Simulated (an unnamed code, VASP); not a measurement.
## Cross-check of C (Diamond) between VASP and the unnamed code

Aim: how closely do two programs agree when they are given the same cell, functional and k mesh? The cell is taken from a series of runs on this material, whose earlier steps may have relaxed, scaled, displaced or heated it; both programs get it as it stands.

Method: plane waves, with VASP 6.6.1 beside it; G0W0 gap at PBE0 form with 50 % exact exchange, in the unnamed code.

### 1. The starting structure

It takes space group Fd-3m (No. 227, cubic). Conventional cell: a = 3.567 Å, b = 3.567 Å, c = 3.567 Å, α = 90.00°, β = 90.00°, γ = 90.00°. C has 4 C at 1.54 Å nearest.

As a file:

```cif
data_structure
_symmetry_space_group_name_H-M 'P 1'
_symmetry_Int_Tables_number 1
_cell_length_a 2.5221
_cell_length_b 2.5221
_cell_length_c 2.5221
_cell_angle_alpha 60.000
_cell_angle_beta 60.000
_cell_angle_gamma 60.000
_cell_volume 11.34
loop_
_atom_site_label
_atom_site_type_symbol
_atom_site_fract_x
_atom_site_fract_y
_atom_site_fract_z
_atom_site_occupancy
C1 C 0.00000 0.00000 0.00000 1
C2 C 0.25000 0.25000 0.25000 1
```

### 2. The unnamed code: G0W0 gap, PBE0 form with 50 % exact exchange

The unnamed code runs on its PAW soft_1 files.

Quasiparticle shifts depend on high empty states and on the cores, so they are the hardest test of two PAW sets.

Input file input.yaml:

```yaml
crystal:
  lattice:
    - [0.0, 1.78337, 1.78337]
    - [1.78337, 0.0, 1.78337]
    - [1.78337, 1.78337, 0.0]
  atoms:
    - { symbol: C, position: [0.0, 0.0, 0.0] }
    - { symbol: C, position: [0.25, 0.25, 0.25] }
kpoints:
  mp_grid: { grid: [10, 10, 10] }
hamiltonian:
  xc: { exchange: pbe, correlation: pbe, exx: { coeff: 0.5 } }
  pseudopotentials: { kind: paw, paw: { folder: soft_1 } }
scf:
  occupations: { method: fixed }
gw:
  n_empty_bands: 47
  ecut_chi: 150.0
  qp_bands: [v2, c2]
  qp_kpoints: band_edges
  screening: { model: contour_deformation }
```

On the command line:

```sh
$ dft run input.yaml --threads 3 --pin off --max-ram 92160MiB --backend cuda --events-out ev --progress --plain --runs-dir out --devices 1 --max-vram 13GiB
```

Numbers of over 12 decimals in the logs are rounded to 6 here.

The log of the run:

```text
GPUs: using 1 of 1 available (devices: 1).
Engine: dft, x86_64-unknown-linux-gnu
Pseudopotentials: kind: paw
Pseudopotential: C, paw, valence charge 4, recommended cutoff 420 eV (normal), soft_1/C.paw
Functional definition: unnamed
  parameter a_1 = 0.5
  exchange = (1 - a_1)*pbe_x + a_1*exact_x
  correlation = pbe_c
davidson cushion auto → on  (no smearing: the cushion is to keep the highest requested band from converging to the state above it; pin scf.eigensolver.cushion to override)
device memory: the entry about to start is reckoned to put 0.5 GiB on a device that reports 45.9 GiB free (of which the cap on the GPU budget leaves the run 13.0 GiB)
GPU FFT provider: cuFFT
GPU libraries: cuBLAS 13.8.2, cuFFT 12.4.0, cuSOLVER 12.3.4
Crystal: 2 atoms, lattice volume = 11.344 Å³
Basis set: ecut = 420 eV, 229 PW (Γ)
Bands: 8, of which v1, the nominal top of the filled ones, is band 4 counted from 1 (3 counted from 0)
Symmetry: 48 space group operations
Space group: Fd-3m (ITA 227), of the structure as read, at distance tolerance 2.2e-5 Å
k-points: 47 of 1000
Non-local potential: C, projectors of the file, l = 0: 2, l = 1: 2, l = 2: 1
PAW form: soft (Blöchl's): semilocal exchange-correlation on the pseudo side does not see the compensation charge
PAW frozen core: C, regenerated for the run's functional, and the local potential with it (the file was generated under x = pbe(κ = 0.804, μ = 0.219515), c = pbe(β = 0.066725))
PAW one-centre angular grid: C, 110 points (default); XC on 64 Gauss nodes
Initial density: superposition of atomic densities (chi_scale 0.1, normalization cell)
Initial wavefunctions: pseudopotential atomic-orbital guess
GPU buffer pool allocated for 5832 grid points (all kernels)
GPU transforms: local potential and band sums: pruned to the plane-wave sphere, on 18×18×18
Functional: x = pbe(κ = 0.804, μ = 0.219515), c = pbe(β = 0.066725), warm-up for x = 0.5 pbe(κ = 0.804, μ = 0.219515) + 0.5 exact, c = pbe(β = 0.066725)
SCF iter   1: F=—  HF=-502.161180 eV  |F-HF|=—  |Δ(HF+E_count)|=         —  Δρ=1.39e-1  dr2=1.54e0  ethr=1.00e-1  ⟨swp⟩=3.7  Hψ=1356  notcnv=0
preconditioner: auto → none  [insulator: Δε(μ)=4.843 eV  Ē_g=19.622 eV  n_scr=0 (ndim 8)  ℏωp=31.2 eV  f_vac=0.000]
SCF iter   2: F=—  HF=-501.662914 eV  |F-HF|=—  |Δ(HF+E_count)|=   4.98e-1  Δρ=5.58e-2  dr2=2.18e-1  ethr=1.93e-2  ⟨swp⟩=2.0  Hψ=940  notcnv=0
iter 3 solved again at ethr=1.57e-5 eV; its pass at ethr=2.73e-3 eV (dr2=1.25e-3 eV) is discarded
SCF iter   3: F=-501.612153 eV  HF=-501.611604 eV  |F-HF|=5.49e-4  |Δ(HF+E_count)|=   5.13e-2  Δρ=5.60e-3  dr2=1.14e-3  ethr=1.57e-5  ⟨swp⟩=3.0  Hψ=2119  notcnv=0
SCF 1 stopped early in 3 iterations: F = -501.612153 eV  dr2 = 1.14e-3
  greatest PAW one-centre occupation: 0.646 electrons in one spin orbital (limit 2), on the C atom at site 1 (counted from 0), in its partial waves of l = 0
device memory: the entry about to start is reckoned to put 1.3 GiB on a device that reports 45.7 GiB free (of which the cap on the GPU budget leaves the run 13.0 GiB)
GPU FFT provider: cuFFT
GPU libraries: cuBLAS 13.8.2, cuFFT 12.4.0, cuSOLVER 12.3.4
Initial density: handed on by an earlier stage of this run
Initial wavefunctions: those handed on with the density
GPU buffer pool allocated for 5832 grid points (all kernels)
GPU transforms: local potential and band sums: pruned to the plane-wave sphere, on 18×18×18
Functional: x = 0.5 pbe(κ = 0.804, μ = 0.219515) + 0.5 exact, c = pbe(β = 0.066725)
Exchange kernel: α = 0.5000, full range, Wigner–Seitz truncation, v(0) = 17501.7596 eV·Å³, q-mesh 10×10×10, nearest image of the exchange supercell L = 25.22 Å, pair-density grid 12×12×12, without the augmentation charges, whose exchange is taken in its separable form by FFT convolution over the k-point mesh (sized by the pseudopotential files, 15×15×15 at the most), smooth part of the exact exchange by density-matrix convolution in up to 1.52 GiB of GPU memory as planned if the GPU has room (build and FFT work areas not counted)
Frozen-core exchange: fock
SCF iter   1: F=—  HF=-502.186608 eV  |F-HF|=—  |Δ(HF+E_count)|=         —  Δρ=2.33e-2  dr2=2.31e-2  ethr=1.43e-4  ⟨swp⟩=4.4  Hψ=1678  notcnv=0
preconditioner: auto → none  [insulator: Δε(μ)=7.807 eV  Ē_g=26.379 eV  n_scr=0 (ndim 8)  ℏωp=31.2 eV  f_vac=0.000]
SCF iter   2: F=—  HF=-502.175805 eV  |F-HF|=—  |Δ(HF+E_count)|=   1.08e-2  Δρ=1.07e-2  dr2=5.70e-3  ethr=1.43e-4  ⟨swp⟩=2.9  Hψ=1017  notcnv=0
SCF iter   3: F=—  HF=-502.190145 eV  |F-HF|=—  |Δ(HF+E_count)|=   1.43e-2  Δρ=2.72e-3  dr2=3.38e-4  ethr=4.79e-5  ⟨swp⟩=3.0  Hψ=1261  notcnv=0
SCF iter   4: F=—  HF=-502.189989 eV  |F-HF|=—  |Δ(HF+E_count)|=   1.56e-4  Δρ=1.59e-4  dr2=6.93e-5  ethr=3.11e-6  ⟨swp⟩=2.1  Hψ=946  notcnv=0
SCF iter   5: F=-502.190370 eV  HF=-502.190375 eV  |F-HF|=4.43e-6  |Δ(HF+E_count)|=   3.86e-4  Δρ=3.66e-4  dr2=9.76e-6  ethr=9.22e-9  ⟨swp⟩=4.0  Hψ=1664  notcnv=0
[...]
[... further progress lines ...]
device memory: the entry about to start is reckoned to put 0.2 GiB on a device that reports 41.3 GiB free (of which the cap on the GPU budget leaves the run 13.0 GiB)
NSCF: frozen V_eff on 1 k-points
device memory: the entry about to start is reckoned to put 0.2 GiB on a device that reports 40.3 GiB free (of which the cap on the GPU budget leaves the run 13.0 GiB)
NSCF: frozen V_eff on 1 k-points
hybrid SCF converged: 2 outer / 8 inner (+3 warm-up), last move |dexx| = 4.49e-6 eV, tail = 3.79e-7 eV
Stability not checked: this state was not tested for a lower state beside it, because the functional holds exact exchange (a hybrid, or Hartree-Fock), whose exchange loop this test does not read (fock_operator; see scf.lower_state_search)
Free energy (F): -502.190533 eV
Frozen-core exchange: fock
Harris-Foulkes:  -502.190533 eV  (|F-HF|=5.27e-10)
Internal energy: -502.190533 eV  (E = F + TS)
E sigma→0 (E₀):  -502.190533 eV
Fermi energy:    11.323512 eV
--- Per-component energies (eV) ---
  E_band       = 4.440577
  E_kinetic    = 179.289766
  E_local      = -107.560261  (includes V_loc(G=0)·N_el)
  E_nonlocal   = 43.805193
  E_hartree    = 25.930111
  E_xc         = -52.780488
  E_vxc        = -64.962229  (∫ρ·V_xc dr)
  E_exx        = -43.295817  (= α·E_x^exact, valence–valence)
  E_paw        = -199.548934  (= ΣΔE_a)
  E_vpaw       = -11.399182  (= ΣTr[D̂ρ^β])
  E_aug_tail   = 0.000042  (compensation charges beyond the density's cutoff)
  E_ewald      = -347.961363
  E_core_change = -0.068782  (= ΣΔE_core)
  E_smearing   = -0.000000  (= −TS)
  E_closure    = -0.000000  (closes the sum)
  Σ components = -502.190533   (vs F -502.190533, Δ=-5.68e-14)
--- Band table (eV; the first three rows and the last of 47) ---
  k-point 0: bands = ["-14.3361", "11.3235", "11.3235", "11.3235", "21.2124", "21.2124"]
  k-point 1: bands = ["-14.0139", "9.3753", "10.8165", "10.8165", "21.8917", "21.8917"]
  k-point 2: bands = ["-13.0534", "5.4997", "9.7747", "9.7747", "23.2261", "23.2261"]
  k-point 46: bands = ["-3.3559", "-3.3559", "1.7466", "1.7466", "25.2406", "25.2406"]
  guard bands above this table: 2 of the run's 8 bands. The solve was not asked for them (output.publish_guard_bands: true or output.eigenvalues: true publishes all)
--- G₀W₀: contour deformation, 5 samples at zero and on the imaginary axis and 2 off it, 1000 q-points, 47 empty bands' worth ---
  eigenvalues of the whole cell's RPA ε∞ on this k-mesh (on a slab, of 1 + 4πα/V) = 3.9878, 3.9878, 3.9878; static W/v taken at q = 0 is 0.250762
  bands read: the sum over 51 bands ends inside a degenerate multiplet in 3 slots, whose members it reads at an even weight; the widest, k=30: bands 51 to 52 (counted from 1) at 1/2 each
  gw.qp_kpoints: band_edges: 17 of 47 stored k-points solved, in 2 passes; an edge of the gap read off the rows below is read off those points alone
    valence top: of the k-points left out ik 7 came nearest to being solved in a further pass, in band 4 (counted from 1, as in the quasiparticle table): it holds the edge there only if its correction is more favourable than any solved in that band by at least 1.123 eV; those differ by 0.483 eV
    conduction bottom: of the k-points left out ik 28 came nearest to being solved in a further pass, in band 5 (counted from 1, as in the quasiparticle table): it holds the edge there only if its correction is more favourable than any solved in that band by at least 0.526 eV; those differ by 0.300 eV
    ik  band        ε_KS         Σx   Σc(E_QP)       V_xc       Z   E_QP_lin       E_QP  E_QP is
     0     3     11.3235   -20.2296     1.5246   -19.6066  0.8714    12.2236    12.2251  root
     0     4     11.3235   -20.2296     1.5246   -19.6066  0.8714    12.2236    12.2251  root
     0     5     21.2124    -9.9716    -4.4229   -13.8394  0.8713    20.6581    20.6574  root
     0     6     21.2124    -9.9716    -4.4229   -13.8394  0.8713    20.6581    20.6574  root
     1     3     10.8165   -20.2309     1.6039   -19.5571  0.8705    11.7449    11.7466  root
     1     4     10.8165   -20.2309     1.6039   -19.5571  0.8705    11.7449    11.7466  root
     1     5     21.8917    -9.9191    -4.5464   -13.8691  0.8696    21.2962    21.2953  root
     1     6     21.8917    -9.9191    -4.5464   -13.8691  0.8696    21.2962    21.2953  root
     2     3      9.7747   -20.3658     1.8075   -19.5506  0.8683    10.7648    10.7669  root
     2     4      9.7747   -20.3658     1.8075   -19.5506  0.8683    10.7648    10.7669  root
     2     5     23.2261    -9.6335    -4.8160   -13.7716  0.8664    22.5495    22.5482  root
     2     6     23.2261    -9.6335    -4.8160   -13.7716  0.8664    22.5495    22.5482  root
     3     3      8.8091   -20.5879     2.0214   -19.6157  0.8661     9.8558     9.8584  root
     3     4      8.8091   -20.5879     2.0214   -19.6157  0.8661     9.8558     9.8584  root
     3     5     24.1638    -9.1711    -4.9916   -13.4330  0.8655    23.4356    23.4341  root
     3     6     24.1638    -9.1711    -4.9916   -13.4330  0.8655    23.4356    23.4341  root
     4     3      8.1780   -20.7650     2.1671   -19.6837  0.8645     9.2609     9.2638  root
     4     4      8.1780   -20.7650     2.1671   -19.6837  0.8645     9.2609     9.2638  root
     4     5     24.4456    -8.7911    -5.0173   -13.0669  0.8669    23.7057    23.7041  root
     4     6     24.4456    -8.7911    -5.0173   -13.0669  0.8669    23.7057    23.7041  root
     5     3      7.9620   -20.8301     2.2175   -19.7107  0.8639     9.0571     9.0601  root
     5     4      7.9620   -20.8301     2.2175   -19.7107  0.8639     9.0571     9.0601  root
     5     5     24.4640    -8.6584    -5.0082   -12.9254  0.8678    23.7244    23.7228  root
     5     6     24.4640    -8.6584    -5.0082   -12.9254  0.8678    23.7244    23.7228  root
[...]
43     3      3.0294   -21.0687     3.0425   -19.3460  0.8504     4.3431     4.3493  root
    43     4      3.0294   -21.0687     3.0425   -19.3460  0.8504     4.3431     4.3493  root
    43     5     21.5654    -8.5445    -4.6057   -12.4110  0.8770    20.8276    20.8262  root
    43     6     21.5654    -8.5445    -4.6057   -12.4110  0.8770    20.8276    20.8262  root
    46     3      1.7466   -20.8229     3.2173   -18.9900  0.8459     3.1236     3.1310  root
    46     4      1.7466   -20.8229     3.2173   -18.9900  0.8459     3.1236     3.1310  root
    46     5     25.2406    -8.0029    -5.1175   -12.2651  0.8681    24.3876    24.3853  root
    46     6     25.2406    -8.0029    -5.1175   -12.2651  0.8681    24.3876    24.3853  root
```

Run time: 53 s. Hardware: 1 × NVIDIA H100 80GB HBM3 (shared by up to 6 runs) with 3 threads of AMD EPYC 7R13 (Zen 3), shared host; peak memory 1.2 GiB.

In the SCF lines HF is the Harris–Foulkes energy and dr2 the Hartree energy of the density residual, in eV; the loop may stop once dr2 is under the threshold and the program's other checks hold. Hψ counts applications of the Hamiltonian.

### Correction: the share of exact exchange, and the frequency grid

Step 3, named below, is in a later part.

The two programs did not start from the same functional. The comparison was meant to have 50 % exact exchange, as the headings say and as the unnamed code was given, but the INCAR of VASP's run of step 3 has AEXX = 0.25. That is a valid input, so VASP had no reason to object, and the first comparison says nothing about the programs. The ground state, the empty bands and the GW step all have to be run again with the right share.

The frequency grid is coarse too. With NOMEGA = 64 and the range left to VASP, the grid reaches 353 eV, and near 10 eV its points lie 0.83 eV apart. A coarse grid also brings a wide broadening, because the default CSHIFT goes as OMEGAMAX/NOMEGA, and that shifts the quasiparticle levels.

The rerun takes more frequencies, sets the end of the grid's dense part (OMEGAMAX), and fixes CSHIFT so that grid and broadening can be tested one at a time. After a fresh ground state and empty bands, the GW step runs with these changes:

```diff
-AEXX = 0.25
+AEXX = 0.5
-NOMEGA = 64
+NOMEGA = 384
+MAXMEM = 1400
+OMEGAMAX = 30
+CSHIFT = 0.2
```

MAXMEM only caps each rank's memory. The series that tests it:

| run | NOMEGA | OMEGAMAX (eV) | CSHIFT (eV) | spacing near 10 eV (eV) | gap (eV) |
| --- | --- | --- | --- | --- | --- |
| first run | 64 | default | default | 0.83 | 5.934 |
| with AEXX mended | 64 | default | default | 0.93 | 6.447 |
| test | 192 | 30 | 0.4 | 0.31 | 6.443 |
| test | 192 | 30 | 0.2 | 0.31 | 6.438 |
| rerun | 384 | 30 | 0.2 | 0.15 | 6.438 |

Doubling the grid from 192 to 384 points moves the gap by 1 meV. Halving the broadening from 0.4 to 0.2 eV moves it by 6 meV. The rerun is thus converged in the frequency integration to about 0.02 eV. Differences are taken before rounding. The first run was on 8 MPI ranks of Intel Xeon Platinum 8488C (Sapphire Rapids), shared host. The new runs used another build of VASP 6.6.1, on 14 MPI ranks of AMD EPYC (Zen 3) in a virtual machine, shared host.

The quasiparticle gap on this mesh is 6.44 eV, not 5.93 eV: the first set-up put it 0.50 eV (8 %) too low. The smallest direct gap goes from 7.89 to 8.44 eV. Convergence in the bands, the response cutoff and the k mesh is a separate matter, which this test doesn't settle.

(Part 1 of 2 ends here.)

[Lines on the potential files, build, host, timing and source positions are cut from VASP's logs without a mark.]

[Logs are printed without paths, hosts, clocks, repeated set-up lines and the standing remarks that a program may print on its own settings, such as how far it seeks lower states.]

[Hosts, paths, dates, database ids (printed as entryN), source tags and the programs' standing remarks are cut or masked in the printed files.]
